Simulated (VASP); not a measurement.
# MnSe: input slips in a magnetic run and what they do, part 2 of 2

Some runs on the magnet MnSe get a fault in the input on purpose. Which of them show, and how? The starting structure is a measured crystal structure from the Crystallography Open Database. The reference starts from antiferromagnetic moments, in one pattern that fits into this cell.

VASP 6.6.1.

Results so far: reference 4.18 μB on Mn; a smearing far too wide 1.91 μB on Mn; a total moment fixed by a leftover tag 3.58 μB on Mn.

The database entry behind the starting cell differs from later determinations by our own check (about 0.4 % short), so it need not match the best structure at ambient conditions.

### Step 6. Run with starting moments of zero

Level of this step: PBEsol, zero-moment start; plane waves and PAW (Se, Mn_pv) (VASP).

A slip made on purpose: starting moments of zero. Against step 2 the input has MAGMOM = 0 0 0 0 (also changed: NELM).

File INCAR:

```
SYSTEM = MnSe
PREC = Accurate
ENCUT = 400
EDIFF = 1E-07
NELM = 60
ISMEAR = 0
SIGMA = 0.05
LREAL = .FALSE.
ALGO = Normal
GGA = PS
NBANDS = 27
ISPIN = 2
MAGMOM = 0 0 0 0
LMAXMIX = 4
LORBIT = 11
LWAVE = .FALSE.
LCHARG = .FALSE.
KPAR = 8
LASPH = .TRUE.
```

File POSCAR:

```
MnSe
1.0
    0.0000000000      2.7200000000      2.7200000000
    2.7200000000      0.0000000000      2.7200000000
    5.4400000000      5.4400000000      0.0000000000
Se Mn
2 2
Direct
    0.5000000000      0.5000000000      0.2500000000
    0.5000000000      0.5000000000      0.7500000000
    0.0000000000      0.0000000000      0.0000000000
    0.0000000000      0.0000000000      0.5000000000
```

File KPOINTS:

```
Automatic mesh
0
Gamma
12 12 12
0 0 0
```

Potentials, in the order of the species: Se and Mn_pv (PBE family, release 64).

The run is started by

```console
$ mpirun -np 8 vasp_std
```

The program printed:

```text
[... set-up lines as in an earlier step ...]
 entering main loop
       N       E                     dE             d eps       ncg     rms          rms(c)
DAV:   1     0.309756101095E+03    0.30976E+03   -0.18366E+04 23284   0.122E+03
DAV:   2    -0.365552492995E+01   -0.31341E+03   -0.30330E+03 20971   0.357E+02
DAV:   3    -0.256198759111E+02   -0.21964E+02   -0.21282E+02 23462   0.965E+01
DAV:   4    -0.262224051739E+02   -0.60253E+00   -0.59698E+00 22733   0.154E+01
[...]
DAV:  20    -0.235160677743E+02    0.33477E-07   -0.34398E-06 19427   0.701E-03    0.535E-03
DAV:  21    -0.235160681102E+02   -0.33595E-06   -0.32385E-07 11147   0.343E-03    0.212E-03
DAV:  22    -0.235160681842E+02   -0.73991E-07   -0.25672E-07 10785   0.187E-03
   1 F= -.23516068E+02 E0= -.23496334E+02  d E =-.394689E-01  mag=    -0.0005
```

It took 4.3 min on 8 MPI ranks of AMD EPYC 7R43, shared host; peak memory 4.2 GiB.

OUTCAR, selected parts (step 6):

```text
  Total      -11.3245659    -11.3245659    -11.3245659      0.0013131     -0.0013131     -0.0013131
  in kB     -225.4059847   -225.4059847   -225.4059847      0.0261369     -0.0261369     -0.0261369
  external PRESSURE =    -225.4059847 kB  Pullay stress =       0.0000000 kB

 POSITION                                       TOTAL-FORCE (eV/Angst)
 -----------------------------------------------------------------------------------
      2.72000      2.72000      2.72000        -0.000000     -0.000000      0.000000
      5.44000      5.44000      2.72000         0.000000      0.000000      0.000000
      0.00000      0.00000      0.00000         0.000000     -0.000000     -0.000000
      2.72000      2.72000      0.00000        -0.000000      0.000000     -0.000000
 -----------------------------------------------------------------------------------
    total drift:                               -0.000000      0.000000      0.000000

  FREE ENERGIE OF THE ION-ELECTRON SYSTEM (eV)
  ---------------------------------------------------
  free  energy   TOTEN  =       -23.5160681842 eV

  energy  without entropy=      -23.4765993283  energy(sigma->0) =      -23.49633376

 magnetization (x)
# of ion       s       p       d       tot
------------------------------------------
    1       -0.000   0.000  -0.000   0.000
    2       -0.000   0.000  -0.000   0.000
    3       -0.000  -0.000  -0.000  -0.000
    4       -0.000  -0.000  -0.000  -0.000
--------------------------------------------------
tot         -0.000   0.000  -0.000  -0.000

[... 2 parts as in an earlier step ...]

[... 1 further part left out ...]
[key lines of the parts left out:]
E-fermi :   4.9264
```

Starting moments of zero: the moments inside the Mn spheres have a mean size of 0.00 μB, and the cell carries 0.00 μB, with no gap.

### Step 7. Run with too few electronic steps

A slip made on purpose: too few electronic steps. Against step 2 the input has NELM = 5.

INCAR, as its differences from that of step 6:

```diff
@@ -4,3 +4,3 @@
 EDIFF = 1E-07
-NELM = 60
+NELM = 5
 ISMEAR = 0
@@ -12,3 +12,3 @@
 ISPIN = 2
-MAGMOM = 0 0 0 0
+MAGMOM = 0 0 4.8 -4.8
 LMAXMIX = 4
```

POSCAR is that of step 6.

KPOINTS is that of step 6.

The run is started by

```console
$ mpirun -np 8 vasp_std
```

The program printed:

```text
[... set-up lines as in an earlier step ...]
 entering main loop
       N       E                     dE             d eps       ncg     rms          rms(c)
[... 4 cycles as in an earlier step ...]
DAV:   5    -0.301402369385E+02   -0.73337E-02   -0.73324E-02 23500   0.208E+00
 -----------------------------------------------------------------------------
|                                                                             |
|           W    W    AA    RRRRR   N    N  II  N    N   GGGG   !!!           |
|           W    W   A  A   R    R  NN   N  II  NN   N  G    G  !!!           |
|           W    W  A    A  R    R  N N  N  II  N N  N  G       !!!           |
|           W WW W  AAAAAA  RRRRR   N  N N  II  N  N N  G  GGG   !            |
|           WW  WW  A    A  R   R   N   NN  II  N   NN  G    G                |
|           W    W  A    A  R    R  N    N  II  N    N   GGGG   !!!           |
|                                                                             |
|     The electronic self-consistency was not achieved in the given           |
|     number of steps (NELM). The forces and other quantities evaluated       |
|     might not be reliable so examine the results carefully. If you find     |
|     spurious results, we suggest increasing NELM, if you were close to      |
|     convergence or switching to a different ALGO or adjusting the           |
|     density mixing parameters otherwise.                                    |
|                                                                             |
 -----------------------------------------------------------------------------

   1 F= -.30140237E+02 E0= -.30140237E+02  d E =-.120622E-19  mag=     0.0000
```

The job ended after 52 s (8 MPI ranks; peak memory 3.9 GiB).

From OUTCAR (step 7):

```text
  Total      -68.0416166    -68.0416166    -68.0416166     -0.2128959      0.2128959      0.2128959
  in kB    -1354.3113014  -1354.3113014  -1354.3113014     -4.2375152      4.2375152      4.2375152
  external PRESSURE =   -1354.3113014 kB  Pullay stress =       0.0000000 kB

 POSITION                                       TOTAL-FORCE (eV/Angst)
 -----------------------------------------------------------------------------------
      2.72000      2.72000      2.72000         0.000000      0.000000      0.000000
      5.44000      5.44000      2.72000         0.000000      0.000000      0.000000
      0.00000      0.00000      0.00000        -0.000000     -0.000000     -0.000000
      2.72000      2.72000      0.00000         0.000000     -0.000000     -0.000000
 -----------------------------------------------------------------------------------
    total drift:                                0.000000      0.000000      0.000000

  FREE ENERGIE OF THE ION-ELECTRON SYSTEM (eV)
  ---------------------------------------------------
  free  energy   TOTEN  =       -30.1402369385 eV

  energy  without entropy=      -30.1402369385  energy(sigma->0) =      -30.14023694

 magnetization (x)
# of ion       s       p       d       tot
------------------------------------------
    1        0.000   0.000   0.000   0.000
    2        0.000   0.000   0.000   0.000
    3        0.014   0.009   4.124   4.147
    4       -0.014  -0.009  -4.124  -4.147
--------------------------------------------------
tot          0.000   0.000   0.000   0.000

[... 2 parts as in an earlier step ...]

[... 1 further part left out ...]
[key lines of the parts left out:]
E-fermi :   6.4796
```

The electronic loop didn't reach EDIFF within its 5 cycles (NELM).

### Step 8. All runs side by side

| run | ended | mean size of the moment on Mn (μB) | cell (μB) | gap on the mesh (eV) | core minutes |
| --- | --- | --- | --- | --- | --- |
| reference | converged | 4.18 | 0.0 | 0.57 | 27.9 |
| a list of starting moments that is one short | stopped by VASP | - | - | - | 0.8 |
| a smearing far too wide | converged | 1.91 | 0.0 | none | 33.9 |
| a total moment fixed by a leftover tag | converged | 3.58 | 0.0 | - | 26.0 |
| starting moments of zero | converged | 0.0 | 0.0 | none | 34.0 |
| too few electronic steps | not converged | - | - | - | 6.93 |

Core minutes are wall time times ranks of the run shown, on a shared host.

### Step 9. Summary of results

```
mean size of the moment on Mn, reference                              : 4.18 μB
mean size of the moment on Mn, a smearing far too wide                : 1.91 μB
mean size of the moment on Mn, a total moment fixed by a leftover tag : 3.58 μB
mean size of the moment on Mn, starting moments of zero               : 0.00 μB
run with a list of starting moments that is one short                 : stopped by VASP
run with too few electronic steps                                     : not converged
```

In words: VASP stopped by itself in the run with a list of starting moments that is one short. The run with too few electronic steps didn't converge. Finished, but with signs in the output that stand out against the reference: a smearing far too wide, with the Mn moment changed from 4.18 to 1.91 μB (signs: a largest site moment of 1.91 μB against 4.18 μB, a stress of up to 10.6 GPa and a large entropy term in the energy); a total moment fixed by a leftover tag, with the Mn moment changed from 4.18 to 3.58 μB and the energy by +378 meV an atom (signs: a stress of up to 10.2 GPa and a total moment of 0.00 μB where the tag asks for 2); starting moments of zero, with the Mn moment changed from 4.18 to 0.00 μB and the energy by +1170 meV an atom (signs: no moments, where the reference has up to 4.18 μB, a stress of up to 22.5 GPa and a large entropy term in the energy). Further runs on this material are not shown.

[Lines on the potential files, build, host, timing and source positions are cut from VASP's logs without a mark.]

[Logs are printed without paths, hosts, clocks, repeated set-up lines and the standing remarks that a program may print on its own settings, such as how far it seeks lower states.]

[Hosts, paths, dates, database ids (printed as entryN), source tags and the programs' standing remarks are cut or masked in the printed files.]
